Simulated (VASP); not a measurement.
# What goes wrong when the modes of KTaO3 are computed with a bad input, part 2 of 3

Some phonon runs on KTaO3 get a fault in the input on purpose. Which of them show, and how? The starting structure is a measured crystal structure from the Crystallography Open Database.

VASP 6.6.1.

## Step 2: Reference modes (continued)

Level of this step: LDA; plane waves and PAW (Ta_pv, K_sv, O) (VASP).

From OUTCAR (step 2):

```text
ion  position               nearest neighbor table
   1  0.000  0.000  0.000-   3 1.98   4 1.98   5 1.98   3 1.98   4 1.98   5 1.98   2 3.43   2 3.43
                             2 3.43   2 3.43   2 3.43   2 3.43   2 3.43   2 3.43
   2  0.500  0.500  0.500-   3 2.80   4 2.80   5 2.80   4 2.80   5 2.80   3 2.80   5 2.80   5 2.80
                             3 2.80   4 2.80   4 2.80   3 2.80   1 3.43   1 3.43   1 3.43   1 3.43
   3  0.000  0.000  0.500-   1 1.98   1 1.98   2 2.80   2 2.80   2 2.80   2 2.80
   4  0.000  0.500  0.000-   1 1.98   1 1.98   2 2.80   2 2.80   2 2.80   2 2.80
   5  0.500  0.000  0.000-   1 1.98   1 1.98   2 2.80   2 2.80   2 2.80   2 2.80

  LATTYP: Found a simple cubic cell.
 ALAT       =     3.9600151627

 Subroutine GETGRP returns: Found 48 space group operations
 (whereof 48 operations were pure point group operations)

The static configuration has the point symmetry O_h .

 Found     20 irreducible k-points:

   k-points           NKPTS =     20   k-points in BZ     NKDIM =     20   number of bands    NBANDS=     25

   dimension x,y,z NGX =    30 NGY =   30 NGZ =   30
   dimension x,y,z NGXF=    60 NGYF=   60 NGZF=   60

   ENCUT  =  520.0 eV  38.22 Ry    6.18 a.u.   7.36  7.36  7.36*2*pi/ulx,y,z

   NELECT =      38.0000    total number of electrons

 k-points in reciprocal lattice and weights: Automatic mesh
   0.00000000  0.00000000  0.00000000       0.005
   0.16666667  0.00000000  0.00000000       0.028
   0.33333333  0.00000000  0.00000000       0.028
   0.50000000  0.00000000  0.00000000       0.014
   0.16666667  0.16666667  0.00000000       0.056
   0.33333333  0.16666667  0.00000000       0.111
   0.50000000  0.16666667  0.00000000       0.056
   0.33333333  0.33333333  0.00000000       0.056
   0.50000000  0.33333333  0.00000000       0.056
[...]
0.50000000  0.50000000  0.33333333       0.028
   0.50000000  0.50000000  0.50000000       0.005

 average (electrostatic) potential at core
       1 -40.9874       2 -32.0184       3 -72.8629       4 -72.8629       5 -72.8629

  Total       -0.0004288     -0.0004288     -0.0004288     -0.0000000     -0.0000000      0.0000000
  in kB       -0.0110619     -0.0110619     -0.0110619     -0.0000000     -0.0000000      0.0000000
  external PRESSURE =      -0.0110619 kB  Pullay stress =       0.0000000 kB

  energy-cutoff  :      520.00
  volume of cell :       62.10
      direct lattice vectors                 reciprocal lattice vectors
     3.960015163  0.000000000  0.000000000     0.252524286  0.000000000  0.000000000
     0.000000000  3.960015163  0.000000000     0.000000000  0.252524286  0.000000000
     0.000000000  0.000000000  3.960015163     0.000000000  0.000000000  0.252524286

 POSITION                                       TOTAL-FORCE (eV/Angst)
 -----------------------------------------------------------------------------------
      0.00000      0.00000      0.00000         0.000000      0.000000      0.000000
      1.98001      1.98001      1.98001         0.000000      0.000000      0.000000
      0.00000      0.00000      1.98001         0.000000      0.000000      0.000000
      0.00000      1.98001      0.00000         0.000000      0.000000      0.000000
      1.98001      0.00000      0.00000         0.000000      0.000000      0.000000
 -----------------------------------------------------------------------------------
    total drift:                                0.000000     -0.000000      0.000000

 MACROSCOPIC STATIC DIELECTRIC TENSOR (including local field effects in DFT)
 ------------------------------------------------------
           5.608134     0.000000    -0.000000
           0.000000     5.608134     0.000000
          -0.000000     0.000000     5.608134
 ------------------------------------------------------

 PIEZOELECTRIC TENSOR (including local field effects)  for field in x, y, z        (C/m^2)
          XX          YY          ZZ          XY          YZ          ZX
  --------------------------------------------------------------------------------
  x     0.00000     0.00000     0.00000     0.00000     0.00000     0.00000
  y     0.00000     0.00000     0.00000     0.00000     0.00000     0.00000
  z     0.00000     0.00000     0.00000     0.00000     0.00000     0.00000

 BORN EFFECTIVE CHARGES (including local field effects) (in |e|, cummulative output)
 ---------------------------------------------------------------------------------
 ion    1
    1     8.85858    -0.00000    -0.00000
    2     0.00000     8.85858    -0.00000
    3     0.00000    -0.00000     8.85858
 ion    2
[... 25 lines left out ...]
      1.980008  0.000000  0.000000     0.860097   -0.040082   -0.000000

   2 f  =   16.688126 THz   104.854586 2PiTHz  556.655955 cm-1    69.016511 meV
             X         Y         Z           dx          dy          dz
      0.000000  0.000000  0.000000     0.004751   -0.041521    0.000000
      1.980008  1.980008  1.980008     0.001441   -0.012594    0.000000
      0.000000  0.000000  1.980008     0.040082   -0.350306   -0.000000
      0.000000  1.980008  0.000000     0.040082    0.860097    0.000000
      1.980008  0.000000  0.000000    -0.098411   -0.350306    0.000000

   3 f  =   16.688126 THz   104.854586 2PiTHz  556.655955 cm-1    69.016511 meV
             X         Y         Z           dx          dy          dz
      0.000000  0.000000  0.000000     0.000000   -0.000000   -0.041792
      1.980008  1.980008  1.980008     0.000000   -0.000000   -0.012676
      0.000000  0.000000  1.980008     0.000000   -0.000000    0.865709
      0.000000  1.980008  0.000000     0.000000    0.000000   -0.352591
      1.980008  0.000000  0.000000    -0.000000   -0.000000   -0.352591

   4 f  =    7.300496 THz    45.870369 2PiTHz  243.518335 cm-1    30.192412 meV
             X         Y         Z           dx          dy          dz
      0.000000  0.000000  0.000000    -0.000000   -0.000000    0.000000
      1.980008  1.980008  1.980008     0.000000    0.000000   -0.000000
      0.000000  0.000000  1.980008     0.008349   -0.086402   -0.000000
      0.000000  1.980008  0.000000    -0.008349   -0.000000   -0.701758
      1.980008  0.000000  0.000000    -0.000000    0.086402    0.701758

   5 f  =    7.300496 THz    45.870369 2PiTHz  243.518335 cm-1    30.192412 meV
             X         Y         Z           dx          dy          dz
      0.000000  0.000000  0.000000     0.000000    0.000000   -0.000000
      1.980008  1.980008  1.980008    -0.000000    0.000000   -0.000000
      0.000000  0.000000  1.980008     0.682777    0.183323    0.000000
      0.000000  1.980008  0.000000    -0.682777   -0.000000   -0.014448
      1.980008  0.000000  0.000000     0.000000   -0.183323    0.014448

   6 f  =    7.300496 THz    45.870369 2PiTHz  243.518335 cm-1    30.192412 meV
             X         Y         Z           dx          dy          dz
      0.000000  0.000000  0.000000     0.000000    0.000000   -0.000000
      1.980008  1.980008  1.980008     0.000000   -0.000000    0.000000
      0.000000  0.000000  1.980008    -0.183702    0.677442    0.000000
      0.000000  1.980008  0.000000     0.183702   -0.000000   -0.085594
      1.980008  0.000000  0.000000    -0.000000   -0.677442    0.085594

   7 f  =    5.452081 THz    34.256434 2PiTHz  181.861841 cm-1    22.547984 meV
             X         Y         Z           dx          dy          dz
      0.000000  0.000000  0.000000     0.006956   -0.019957   -0.230854
      1.980008  1.980008  1.980008    -0.027084    0.077700    0.898812
      0.000000  0.000000  1.980008     0.006689   -0.019191   -0.178811
      0.000000  1.980008  0.000000     0.006689   -0.015458   -0.221990
      1.980008  0.000000  0.000000     0.005388   -0.019191   -0.221990

   8 f  =    5.452081 THz    34.256434 2PiTHz  181.861841 cm-1    22.547984 meV
             X         Y         Z           dx          dy          dz
      0.000000  0.000000  0.000000    -0.227309   -0.045411   -0.002924
      1.980008  1.980008  1.980008     0.885011    0.176804    0.011384
      0.000000  0.000000  1.980008    -0.218581   -0.043667   -0.002265
      0.000000  1.980008  0.000000    -0.218581   -0.035174   -0.002812
      1.980008  0.000000  0.000000    -0.176065   -0.043667   -0.002812

   9 f  =    5.452081 THz    34.256434 2PiTHz  181.861841 cm-1    22.547984 meV
             X         Y         Z           dx          dy          dz
      0.000000  0.000000  0.000000     0.044970   -0.226451    0.020931
      1.980008  1.980008  1.980008    -0.175088    0.881667   -0.081494
      0.000000  0.000000  1.980008     0.043243   -0.217756    0.016213
      0.000000  1.980008  0.000000     0.043243   -0.175400    0.020128
      1.980008  0.000000  0.000000     0.034832   -0.217756    0.020128

  10 f  =    3.048104 THz    19.151804 2PiTHz  101.673815 cm-1    12.605941 meV
             X         Y         Z           dx          dy          dz
      0.000000  0.000000  0.000000     0.065081   -0.049372    0.514407
      1.980008  1.980008  1.980008    -0.024962    0.018937   -0.197303
      0.000000  0.000000  1.980008    -0.064374    0.048835   -0.392523
      0.000000  1.980008  0.000000    -0.064374    0.037674   -0.508815
      1.980008  0.000000  0.000000    -0.049661    0.048835   -0.508815

  11 f  =    3.048104 THz    19.151804 2PiTHz  101.673815 cm-1    12.605941 meV
             X         Y         Z           dx          dy          dz
      0.000000  0.000000  0.000000    -0.299000   -0.426470   -0.003103
      1.980008  1.980008  1.980008     0.114683    0.163574    0.001190
      0.000000  0.000000  1.980008     0.295750    0.421834    0.002368
      0.000000  1.980008  0.000000     0.295750    0.325422    0.003070
      1.980008  0.000000  0.000000     0.228155    0.421834    0.003070

  12 f  =    3.048104 THz    19.151804 2PiTHz  101.673815 cm-1    12.605941 meV
             X         Y         Z           dx          dy          dz
      0.000000  0.000000  0.000000     0.421487   -0.294912   -0.081630
      1.980008  1.980008  1.980008    -0.161663    0.113115    0.031310
      0.000000  0.000000  1.980008    -0.416905    0.291706    0.062289
      0.000000  1.980008  0.000000    -0.416905    0.225035    0.080743
      1.980008  0.000000  0.000000    -0.321619    0.291706    0.080743

  13 f/i=    0.011648 THz     0.073189 2PiTHz    0.388548 cm-1     0.048174 meV
             X         Y         Z           dx          dy          dz
      0.000000  0.000000  0.000000     0.132551    0.077643    0.805995
      1.980008  1.980008  1.980008     0.061578    0.036070    0.374437
      0.000000  0.000000  1.980008     0.039757    0.023288    0.241314
      0.000000  1.980008  0.000000     0.039757    0.023246    0.241749
      1.980008  0.000000  0.000000     0.039686    0.023288    0.241749

  14 f/i=    0.011648 THz     0.073189 2PiTHz    0.388548 cm-1     0.048174 meV
             X         Y         Z           dx          dy          dz
      0.000000  0.000000  0.000000     0.364754   -0.734890    0.010807
      1.980008  1.980008  1.980008     0.169452   -0.341404    0.005021
      0.000000  0.000000  1.980008     0.109404   -0.220422    0.003236
      0.000000  1.980008  0.000000     0.109404   -0.220025    0.003241
      1.980008  0.000000  0.000000     0.109207   -0.220422    0.003241

  15 f/i=    0.011648 THz     0.073189 2PiTHz    0.388548 cm-1     0.048174 meV
             X         Y         Z           dx          dy          dz
      0.000000  0.000000  0.000000     0.722918    0.356559   -0.153236
      1.980008  1.980008  1.980008     0.335842    0.165645   -0.071188
      0.000000  0.000000  1.980008     0.216831    0.106946   -0.045879
      0.000000  1.980008  0.000000     0.216831    0.106753   -0.045961
      1.980008  0.000000  0.000000     0.216441    0.106946   -0.045961

 MACROSCOPIC STATIC DIELECTRIC TENSOR IONIC CONTRIBUTION
 ------------------------------------------------------
         158.925377     0.000000     0.000000
           0.000000   158.925377    -0.000000
           0.000000    -0.000000   158.925377
 ------------------------------------------------------

 ELASTIC MODULI CONTR FROM IONIC RELAXATION (kBar)
 Direction    XX          YY          ZZ          XY          YZ          ZX
 --------------------------------------------------------------------------------
 XX           0.0000      0.0000      0.0000      0.0000      0.0000      0.0000
 YY           0.0000      0.0000      0.0000      0.0000      0.0000      0.0000
 ZZ           0.0000      0.0000      0.0000      0.0000      0.0000      0.0000
 XY           0.0000      0.0000      0.0000      0.0000      0.0000      0.0000
 YZ           0.0000      0.0000      0.0000      0.0000      0.0000      0.0000
 ZX           0.0000      0.0000      0.0000      0.0000      0.0000      0.0000
 --------------------------------------------------------------------------------

 PIEZOELECTRIC TENSOR IONIC CONTR  for field in x, y, z        (C/m^2)
          XX          YY          ZZ          XY          YZ          ZX
  --------------------------------------------------------------------------------
  x     0.00000     0.00000     0.00000     0.00000     0.00000     0.00000
  y     0.00000     0.00000     0.00000     0.00000     0.00000     0.00000
  z     0.00000     0.00000     0.00000     0.00000     0.00000     0.00000
```

Energies printed during the response cycles are not total energies of the cell.

Reference: the zone-centre modes are T1u (3) 556.7, T2u 243.5, T1u (2) 181.9, T1u (1) 101.7 cm⁻¹.

## Step 3: Modes with finite displacements, else as the reference

Against step 2 the input has IBRION = 6, NFREE = 2, POTIM = 0.015 and no LEPSILON (also changed: NSW).

INCAR

```
SYSTEM = KTaO3
PREC = Accurate
ENCUT = 520
EDIFF = 1E-08
NELM = 100
ISMEAR = 0
SIGMA = 0.03
LREAL = .FALSE.
ALGO = Normal
GGA = CA
NBANDS = 25
LORBIT = 11
LWAVE = .FALSE.
LCHARG = .FALSE.
KPAR = 4
IBRION = 6
NFREE = 2
POTIM = 0.015
NSW = 1
ISIF = 2
```

POSCAR

```
KTaO3
1.0
    3.9600151627      0.0000000000      0.0000000000
    0.0000000000      3.9600151627      0.0000000000
    0.0000000000      0.0000000000      3.9600151627
Ta K O
1 1 3
Direct
    0.0000000000      0.0000000000      0.0000000000
    0.5000000000      0.5000000000      0.5000000000
    0.0000000000      0.0000000000      0.5000000000
    0.0000000000      0.5000000000      0.0000000000
    0.5000000000      0.0000000000      0.0000000000
```

KPOINTS

```
Automatic mesh
0
Gamma
6 6 6
0 0 0
```

PAW data sets: Ta_pv, K_sv and O (LDA family, release 64).

Command:

```sh
> mpirun -np 4 vasp_std
```

The program printed:

```text
[... set-up lines as in an earlier step ...]
 entering main loop
       N       E                     dE             d eps       ncg     rms          rms(c)
[... 15 cycles as in an earlier step ...]
   1 F= -.45057880E+02 E0= -.45057880E+02  d E =-.246717E-33
[... from here on, the cycles between the ionic steps are left out ...]
   2 F= -.45057492E+02 E0= -.45057492E+02  d E =-.170877E-32
   3 F= -.45057492E+02 E0= -.45057492E+02  d E =-.684015E-32
   4 F= -.45057436E+02 E0= -.45057436E+02  d E =-.297884E-31
   5 F= -.45057436E+02 E0= -.45057436E+02  d E =-.821846E-31
   6 F= -.45057398E+02 E0= -.45057398E+02  d E =-.294753E-30
   7 F= -.45057398E+02 E0= -.45057398E+02  d E =-.747063E-30
   8 F= -.45056323E+02 E0= -.45056323E+02  d E =-.146067E-29
   9 F= -.45056323E+02 E0= -.45056323E+02  d E =-.213467E-29
 Finite differences progress:
  Degree of freedom:   4/  4
  Displacement:        2/  2
  Total:               8/  8
```

Run time: 61 s. Hardware: 4 MPI ranks of AMD EPYC 9R14 (Zen 4), shared host; peak memory 1.1 GiB; 4 min of CPU time.

OUTCAR, selected parts (step 3):

```text
  Total        0.0037498      0.0037498      0.0290690      0.0000000     -0.0000000      0.0000000
  in kB        0.0967438      0.0967438      0.7499814      0.0000000     -0.0000000      0.0000000
  external PRESSURE =       0.3144897 kB  Pullay stress =       0.0000000 kB

 POSITION                                       TOTAL-FORCE (eV/Angst)
 -----------------------------------------------------------------------------------
      0.00000      0.00000      0.00000        -0.000000      0.000000     -0.036022
      1.98001      1.98001      1.98001         0.000000      0.000000     -0.010954
      0.00000      0.00000      1.96501        -0.000000      0.000000      0.207858
      0.00000      1.98001      0.00000         0.000000      0.000000     -0.080441
      1.98001      0.00000      0.00000         0.000000      0.000000     -0.080441
 -----------------------------------------------------------------------------------
    total drift:                               -0.000001     -0.000000     -0.000473

  FREE ENERGIE OF THE ION-ELECTRON SYSTEM (eV)
  ---------------------------------------------------
  free  energy   TOTEN  =       -45.0563230065 eV

  energy  without entropy=      -45.0563230065  energy(sigma->0) =      -45.05632301

[... 2 parts as in an earlier step ...]

[... 1 further part left out ...]
[key lines of the parts left out:]
E-fermi :   1.9069
```

The last energy, forces and stress in OUTCAR belong to the last displaced cell, not to that of POSCAR.

With finite displacements, else as the reference the modes are T1u (3) 557.3, T2u 244.5, T1u (2) 182.0, T1u (1) 103.9 cm⁻¹; the largest shift is +2.2 cm⁻¹, in T1u (1), from the reference.

## Step 4: Modes with perturbation theory asked for with a meta-GGA

A slip made on purpose: perturbation theory asked for with a meta-GGA. Against step 2 the input has METAGGA = R2SCAN, LASPH = .TRUE. and no GGA (also changed: NELM).

INCAR

```
SYSTEM = KTaO3
PREC = Accurate
ENCUT = 520
EDIFF = 1E-08
NELM = 60
ISMEAR = 0
SIGMA = 0.03
LREAL = .FALSE.
ALGO = Normal
NBANDS = 25
LORBIT = 11
LWAVE = .FALSE.
LCHARG = .FALSE.
KPAR = 4
IBRION = 8
LEPSILON = .TRUE.
ISIF = 2
METAGGA = R2SCAN
LASPH = .TRUE.
```

POSCAR is that of step 3.

KPOINTS is that of step 3.

Command:

```sh
> mpirun -np 4 vasp_std
```

The program printed:

```text
[banner, memory and clock lines left out]
running    4 mpi-ranks, on    1 nodes
[...]
|                                                                             |
|               ----> ADVICE to this user running VASP <----                  |
|                                                                             |
|     You enforced a specific xc type in the INCAR file but a different       |
|     [... a line on the potential file left out ...]
|     I HOPE YOU KNOW WHAT YOU ARE DOING!                                     |
|                                                                             |

 LDA part: xc-table for (None), standard interpolation
 POSCAR, INCAR and KPOINTS ok, starting setup
[...]
entering main loop
       N       E                     dE             d eps       ncg     rms          rms(c)
DAV:   1    -0.839788561572E+03   -0.83979E+03   -0.21430E+04  1000   0.157E+03
DAV:   2    -0.121059402402E+04   -0.37081E+03   -0.36103E+03  1168   0.458E+02
[...]
1 F= -.12109787E+04 E0= -.12109787E+04  d E =-.287653E-23
|                                                                             |
|     EEEEEEE  RRRRRR   RRRRRR   OOOOOOO  RRRRRR      ###     ###     ###     |
|     E        R     R  R     R  O     O  R     R     ###     ###     ###     |
|     E        R     R  R     R  O     O  R     R     ###     ###     ###     |
|     EEEEE    RRRRRR   RRRRRR   O     O  RRRRRR       #       #       #      |
|     E        R   R    R   R    O     O  R   R                               |
|     E        R    R   R    R   O     O  R    R      ###     ###     ###     |
|     EEEEEEE  R     R  R     R  OOOOOOO  R     R     ###     ###     ###     |
|                                                                             |
|     You have switched on METAGGA and linear-response routines. This         |
|     combination is currently not supported. If you have selected            |
|     LEPSILON=.TRUE., you can try using LCALCEPS=.TRUE. instead. In all      |
|     other cases, VASP will stop. SOOO sorry...                              |
|                                                                             |
|       ---->  I REFUSE TO CONTINUE WITH THIS SICK JOB ... BYE!!! <----       |
|                                                                             |

1
1
1
1
```

It took 34 s on 4 MPI ranks.

VASP stopped with this message: “You have switched on METAGGA and linear-response routines. This combination is currently not supported. If you have selected LEPSILON=.TRUE., you can try using LCALCEPS=.TRUE. instead”.

## Correction: too coarse a k mesh for the modes

The reference modes, of the phonon run of KTaO3 at LDA with ENCUT = 520, a 6×6×6 mesh, EDIFF = 1e-08 and a volume of 12.42 Å³ an atom, come from a 6×6×6 mesh. Force constants can need a much denser mesh than the energy does, above all for a soft mode, which is a small difference of large terms, or where a displacement moves states near the Fermi level. VASP doesn't warn of that.

Below, "first run" is the phonon run of KTaO3 at LDA with ENCUT = 520, a 6×6×6 mesh, EDIFF = 1e-08 and a volume of 12.42 Å³ an atom. The reruns have denser meshes, and leave the response to a field out to save time. Changes from the first run's INCAR to the rerun's:

```diff
-KPAR = 4
+KPAR = 2
-LEPSILON = .TRUE.
```

The rerun's KPOINTS:

```
Automatic mesh
0
Gamma
14 14 14
0 0 0
```

KPAR sets how the ranks divide the work, and VASP may round the number of bands up to suit it. The runs side by side (optical modes are numbered from each first run's own lowest and followed by their patterns; imaginary ones are negative):

| run | k mesh | optical mode 1 (cm⁻¹) | optical mode 4 (cm⁻¹) | optical mode 7 (cm⁻¹) | wall time |
| --- | --- | --- | --- | --- | --- |
| first run | 6×6×6 | 101.7 | 181.9 | 243.5 | 4 min on 4 ranks |
| the same again | 6×6×6 | 101.7 | 181.8 | 243.5 | 4.8 min on 4 ranks |
| test | 8×8×8 | 108.9 | 182.2 | 245.8 | 3.4 min on 4 ranks |
| test | 10×10×10 | 109.7 | 182.5 | 246.0 | 7.3 min on 4 ranks |
| rerun | 14×14×14 | 109.7 | 182.2 | 246.1 | 7.8 min on 8 ranks |

The last three rows agree within 0.8 cm⁻¹, so the tabulated values have converged to about that. The first run was on 4 MPI ranks of AMD EPYC 9R14 (Zen 4), shared host. The later ones used another build of VASP 6.6.1, on AMD EPYC (Zen 3 and Zen 4) in virtual machines on shared hosts, so their times compare only roughly.

The following had the same fault, and got the rerun's setting too:

| run | quantity | first | rerun | wall time of the rerun |
| --- | --- | --- | --- | --- |
| LDA phonon run (step 3) | optical mode 1 (cm⁻¹) | 103.9 | 112.0 | 12 min on 4 ranks |

Optical mode 1 goes from 101.7 to 109.7 cm⁻¹ (+7.9 %). The rerun replaces the reference's values. Runs above that weren't repeated still carry their own mesh's error, and shouldn't be taken as converged.

[end of part 2 of 3]

[Lines on the potential files, build, host, timing and source positions are cut from VASP's logs without a mark.]

[Logs are printed without paths, hosts, clocks, repeated set-up lines and the standing remarks that a program may print on its own settings, such as how far it seeks lower states.]

[Hosts, paths, dates, database ids (printed as entryN), source tags and the programs' standing remarks are cut or masked in the printed files.]
